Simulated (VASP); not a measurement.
# NbPdSe3 (Pm-3m) in VASP: a series of runs, part 2 of 2

VASP 6.6.1.

## 3. Single point, PBE

This run uses another cell than the first one, of 22.46 Å³/atom.

Contents of INCAR:

```
ALGO = Normal ; EDIFF = 1E-7
ENCUT = 520 ; GGA = PE
ISIF = 2 ; ISMEAR = 0
LASPH = T ; LCHARG = F
LREAL = F ; LWAVE = F
NBANDS = 28 ; NELM = 100
PREC = Accurate ; SIGMA = 0.1
```

Contents of KPOINTS:

```
k-points
0
Gamma
  4 4 4
```

Contents of POSCAR:

```
NbPdSe3
1.0
    4.8246388048      0.0000000000      0.0000000000
    0.0000000000      4.8246388048      0.0000000000
    0.0000000000      0.0000000000      4.8246388048
Nb Pd Se
1 1 3
Direct
    0.0000000000      0.0000000000      0.0000000000
    0.5000000000      0.5000000000      0.5000000000
    0.0000000000      0.5000000000      0.5000000000
    0.5000000000      0.0000000000      0.5000000000
    0.5000000000      0.5000000000      0.0000000000
```

Potentials or basis: VASP PAW PBE potentials, release 64 (Nb_sv, Pd, Se).

The run is started by

```bash
> cat potpaw_PBE.64/Nb_sv/POTCAR potpaw_PBE.64/Pd/POTCAR potpaw_PBE.64/Se/POTCAR > POTCAR
> mpirun -np 1 vasp_std > vasp.out
```

Run time: 55 s. Hardware: 1 thread of Intel Xeon 8259CL, shared host; peak memory 0.22 GiB.

Results (log left out):

- Free energy: -22.8952 eV
- Pressure: 0.0 GPa
- Band gap on the k mesh: zero (an odd number of electrons rules out a gap without spin polarisation)

Levels at points of the mesh, in eV from the Fermi level:
| k point | band 16 | band 17 | band 18 | band 19 | band 20 | band 21 | band 22 | band 23 | band 24 | band 25 |
| --- | --- | --- | --- | --- | --- | --- | --- | --- | --- | --- |
| (0.00, 0.00, 0.00) | -1.54 | -1.54 | -1.54 | -0.66 | -0.66 | -0.66 | -0.41 | -0.41 | -0.19 | -0.19 |
| (0.50, 0.00, 0.00) | -2.74 | -1.38 | -1.38 | -1.00 | -1.00 | -0.26 | -0.22 | 0.04 | 1.19 | 1.28 |
| (0.50, 0.50, 0.00) | -2.29 | -1.67 | -1.59 | -1.59 | -0.66 | 0.10 | 0.12 | 1.24 | 1.45 | 1.45 |
| (0.50, 0.50, 0.50) | -1.86 | -0.01 | -0.01 | -0.01 | 0.08 | 0.17 | 0.17 | 0.18 | 0.18 | 0.18 |

## 4. Relaxation of cell and atoms, PBE

Contents of INCAR:

```
SYSTEM = NbPdSe3
PREC = Accurate
ENCUT = 600
EDIFF = 1E-6
ISMEAR = 0
SIGMA = 0.1
LREAL = .False.
LASPH = .True.
NELM = 100
ALGO = Normal
ISIF = 3
LWAVE = .False.
LCHARG = .False.
GGA = PE
IBRION = 2
NSW = 90
EDIFFG = -0.04
```

Contents of KPOINTS:

```
regular mesh
0
Gamma
  4 4 4
  0 0 0
```

POSCAR: that of step 3 with these lines changed.

```diff
@@ -2,5 +2,5 @@
 1.0
-    4.8246388048      0.0000000000      0.0000000000
-    0.0000000000      4.8246388048      0.0000000000
-    0.0000000000      0.0000000000      4.8246388048
+    4.6942256800      0.0000000000      0.0000000000
+    0.0000000000      4.6942256800      0.0000000000
+    0.0000000000      0.0000000000      4.6942256800
 Nb Pd Se
```

The run is started by

```bash
> cat potpaw_PBE.64/Nb_sv/POTCAR potpaw_PBE.64/Pd/POTCAR potpaw_PBE.64/Se/POTCAR > POTCAR
> mpirun -np 1 vasp_std > vasp.out
```

Run time: 5 min. Hardware: 1 thread of Intel Xeon 8259CL, shared host; peak memory 0.27 GiB.

The run converged. Its results:

| Property | Result |
| --- | --- |
| Free energy | -22.8798 eV |
| Relaxed volume | 22.48 Å³/atom |
| Relaxed cell | a = 4.826 Å, b = 4.826 Å, c = 4.826 Å, α = 90.00°, β = 90.00°, γ = 90.00° |
| Space group after relaxing (to 0.1 Å) | Pm-3m (No. 221) |
| Energy gained by relaxing | 43.4 meV/atom |
| Ionic steps | 3 |
| Pressure after relaxing | 0.0 GPa |

Step by step:
```csv
step,energy change (eV),largest force (eV/Å),pressure (GPa),volume (Å³)
1,0.0000,0.0000,8.47,103.44
2,-0.0737,0.0000,-5.12,120.69
3,-0.2169,0.0000,-0.04,112.40
```

Final structure:
```
CELL_PARAMETERS angstrom
4.82598 0.00000 0.00000
0.00000 4.82598 0.00000
0.00000 0.00000 4.82598
ATOMIC_POSITIONS crystal
Nb 0.00000 0.00000 0.00000
Pd 0.50000 0.50000 0.50000
Se 0.00000 0.50000 0.50000
Se 0.50000 0.00000 0.50000
Se 0.50000 0.50000 0.00000
```

Levels at points of the mesh, in eV from the Fermi level:
| k point | band 16 | band 17 | band 18 | band 19 | band 20 | band 21 | band 22 | band 23 | band 24 |
| --- | --- | --- | --- | --- | --- | --- | --- | --- | --- |
| (0.00, 0.00, 0.00) | -1.55 | -1.55 | -1.55 | -0.67 | -0.67 | -0.67 | -0.42 | -0.42 | -0.19 |
| (0.50, 0.00, 0.00) | -2.75 | -1.38 | -1.38 | -1.01 | -1.01 | -0.27 | -0.23 | 0.03 | 1.18 |
| (0.50, 0.50, 0.00) | -2.29 | -1.68 | -1.60 | -1.60 | -0.67 | 0.09 | 0.11 | 1.23 | 1.44 |
| (0.50, 0.50, 0.50) | -1.86 | -0.02 | -0.02 | -0.02 | 0.07 | 0.16 | 0.17 | 0.17 | 0.17 |

Caveat: the highest band isn't always empty, so the run may have too few bands.

## 5. Single point, PBE

This run uses another cell than the first one, of 22.53 Å³/atom.

Contents of INCAR:

```
PREC = Accurate
ENCUT = 520
EDIFF = 1E-7
ISMEAR = 0
SIGMA = 0.1
LREAL = F
LASPH = T
NELM = 100
ALGO = Normal
ISIF = 2
LWAVE = F
LCHARG = F
GGA = PE
NBANDS = 28
```

Contents of KPOINTS:

```
Automatic mesh
0
Gamma
  8 8 8
```

POSCAR: that of step 4 with these lines changed.

```diff
@@ -2,5 +2,5 @@
 1.0
-    4.6942256800      0.0000000000      0.0000000000
-    0.0000000000      4.6942256800      0.0000000000
-    0.0000000000      0.0000000000      4.6942256800
+    4.8297712492      0.0000000000      0.0000000000
+    0.0000000000      4.8297712492      0.0000000000
+    0.0000000000      0.0000000000      4.8297712492
 Nb Pd Se
```

The run is started by

```bash
> cat potpaw_PBE.64/Nb_sv/POTCAR potpaw_PBE.64/Pd/POTCAR potpaw_PBE.64/Se/POTCAR > POTCAR
> mpirun -np 1 vasp_std > vasp.out
```

Run time: 2.7 min. Hardware: 1 thread of Intel Xeon 8259CL, shared host; peak memory 0.28 GiB.

The run converged. Its results:

- Free energy: -22.6792 eV
- Pressure: 0.0 GPa
- Band gap on the k mesh: zero (an odd number of electrons rules out a gap without spin polarisation)

Levels at points of the mesh, in eV from the Fermi level:
```csv
k point,band 16,band 17,band 18,band 19,band 20,band 21,band 22,band 23,band 24,band 25
"(0.00, 0.00, 0.00)",-1.52,-1.52,-1.52,-0.62,-0.62,-0.62,-0.44,-0.44,-0.22,-0.22
"(0.50, 0.00, 0.00)",-2.63,-1.35,-1.35,-0.94,-0.94,-0.26,-0.18,-0.01,1.16,1.25
"(0.50, 0.50, 0.00)",-2.21,-1.58,-1.55,-1.55,-0.67,0.07,0.08,1.22,1.42,1.42
"(0.50, 0.50, 0.50)",-1.78,-0.05,-0.05,-0.05,0.07,0.12,0.12,0.20,0.20,0.20
```

## 6. Relaxation of cell and atoms, PBE

This run uses another cell than the first one, of 22.46 Å³/atom.

Contents of INCAR:

```
SYSTEM = NbPdSe3
PREC = Accurate
ENCUT = 600
EDIFF = 1E-6
ISMEAR = 0
SIGMA = 0.1
LREAL = .False.
LASPH = .True.
NELM = 60
ALGO = Normal
ISIF = 3
LWAVE = .False.
LCHARG = .False.
GGA = PE
IBRION = 2
NSW = 100
EDIFFG = -0.01
```

Contents of KPOINTS:

```
regular mesh
0
Gamma
  8 8 8
  0 0 0
```

POSCAR: that of step 5 with these lines changed.

```diff
@@ -2,5 +2,5 @@
 1.0
-    4.8297712492      0.0000000000      0.0000000000
-    0.0000000000      4.8297712492      0.0000000000
-    0.0000000000      0.0000000000      4.8297712492
+    4.8246388048      0.0000000000      0.0000000000
+    0.0000000000      4.8246388048      0.0000000000
+    0.0000000000      0.0000000000      4.8246388048
 Nb Pd Se
```

Potentials or basis: VASP PAW PBE potentials, release 64 (Nb_sv, Pd, Se).

The run is started by

```bash
> cat potpaw_PBE.64/Nb_sv/POTCAR potpaw_PBE.64/Pd/POTCAR potpaw_PBE.64/Se/POTCAR > POTCAR
> mpirun -np 1 vasp_std > vasp.out
```

Run time: 9 min. Hardware: 1 thread of Intel Xeon 8259CL, shared host; peak memory 0.34 GiB.

It converged, with:

* Free energy: -22.6764 eV
* Relaxed volume: 22.54 Å³/atom
* Relaxed cell: a = 4.831 Å, b = 4.831 Å, c = 4.831 Å, α = 90.00°, β = 90.00°, γ = 90.00°
* Space group after relaxing (to 0.1 Å): Pm-3m (No. 221)
* Energy gained by relaxing: 0.1 meV/atom
* Ionic steps: 3
* Pressure after relaxing: 0.0 GPa

The path:
```
step  energy change (eV)  largest force (eV/Å)  pressure (GPa)  volume (Å³)
   1              0.0000                0.0000            0.31       112.30
   2             -0.0002                0.0000           -0.21       113.01
   3             -0.0004                0.0000            0.00       112.72
```

Final structure:
```cif
data_structure
_symmetry_space_group_name_H-M 'P 1'
_symmetry_Int_Tables_number 1
_cell_length_a 4.8306
_cell_length_b 4.8306
_cell_length_c 4.8306
_cell_angle_alpha 90.000
_cell_angle_beta 90.000
_cell_angle_gamma 90.000
_cell_volume 112.72
loop_
_atom_site_label
_atom_site_type_symbol
_atom_site_fract_x
_atom_site_fract_y
_atom_site_fract_z
_atom_site_occupancy
Nb1 Nb 0.00000 0.00000 0.00000 1
Pd1 Pd 0.50000 0.50000 0.50000 1
Se1 Se 0.00000 0.50000 0.50000 1
Se2 Se 0.50000 0.00000 0.50000 1
Se3 Se 0.50000 0.50000 0.00000 1
```

Levels at points of the mesh, in eV from the Fermi level:
```
           k point  band 17  band 18  band 19  band 20  band 21  band 22  band 23  band 24
(0.00, 0.00, 0.00)    -1.52    -1.52    -0.63    -0.63    -0.63    -0.44    -0.44    -0.22
(0.50, 0.00, 0.00)    -1.35    -1.35    -0.95    -0.95    -0.26    -0.18    -0.01     1.15
(0.50, 0.50, 0.00)    -1.58    -1.55    -1.55    -0.67     0.06     0.08     1.22     1.42
(0.50, 0.50, 0.50)    -0.05    -0.05    -0.05     0.06     0.12     0.12     0.20     0.20
```

Caveat: the highest band isn't always empty, so the run may have too few bands.

## 7. Summary

| task | cell | k mesh | cutoff (eV) | gap on the mesh (eV) | pressure (GPa) | relaxed volume (Å³/atom) |
| --- | --- | --- | --- | --- | --- | --- |
| single point | a = 4.694 Å, 5 atoms | 4 × 4 × 4 | 520 | none | 8.4 | - |
| single point | a = 4.825 Å, 5 atoms | 4 × 4 × 4 | 520 | none | 0.0 | - |
| relaxation of cell and atoms | relaxed from a = 4.694 Å, 5 atoms | 4 × 4 × 4 | 600 | - | 0.0 | 22.48 |
| single point | a = 4.830 Å, 5 atoms | 8 × 8 × 8 | 520 | none | 0.0 | - |
| relaxation of cell and atoms | relaxed from a = 4.825 Å, 5 atoms | 8 × 8 × 8 | 600 | - | 0.0 | 22.54 |

Alike in all rows: level PBE; potentials or basis VASP PAW PBE potentials, release 64 (Nb_sv, Pd, Se); no spin polarisation; smearing gaussian 0.1 eV.

Caveats: the highest band isn't always empty, so the run may have too few bands (at least some runs); the cell stands under pressure (at least some runs).

Total energies depend on the potentials used, so only differences within one code and one set of settings carry meaning.

A second look at the settings:

There is a warning in the output of one of the VASP runs behind these results (NbPdSe3, PBE, 4×4×4 mesh):

```
Your highest band is occupied at some k-points! Unless you are
performing a calculation for an insulator or semiconductor, without
unoccupied bands, you have included TOO FEW BANDS!! Please increase
the parameter NBANDS in file INCAR to ensure that the highest band
is unoccupied at all k-points. It is always recommended to include
a few unoccupied bands to accelerate the convergence of
molecular-dynamics runs (even for insulators or semiconductors),
since the presence of unoccupied bands improves wavefunction
prediction and helps to suppress 'band-crossings'.
```

With 24 bands the highest one wasn't always empty. A run without an empty band can't tell whether further states should be occupied, and if they should, its results are off.

So the calculation was run again with this line in the INCAR, and nothing else changed:

```
NBANDS = 34
```

The warning no longer appears.

|  | first run | second run |
| --- | --- | --- |
| energy per atom, σ → 0 (eV) | -4.5710 | -4.5736 |
| relaxed volume per atom (Å³) | 22.48 | 22.46 |
| relaxed length of the first cell vector (Å) | 4.826 | 4.825 |

With the change the energy per atom falls by 0.0026 eV. As far as this setting goes, the second run's values are the better ones. The other settings and the input cell are as before, and weren't tested.

Both runs used VASP 6.6.1, the later one in a build with local bug fixes that don't change this comparison. The second took 148 s on one core of an Intel Xeon Platinum 8375C, on a shared host.
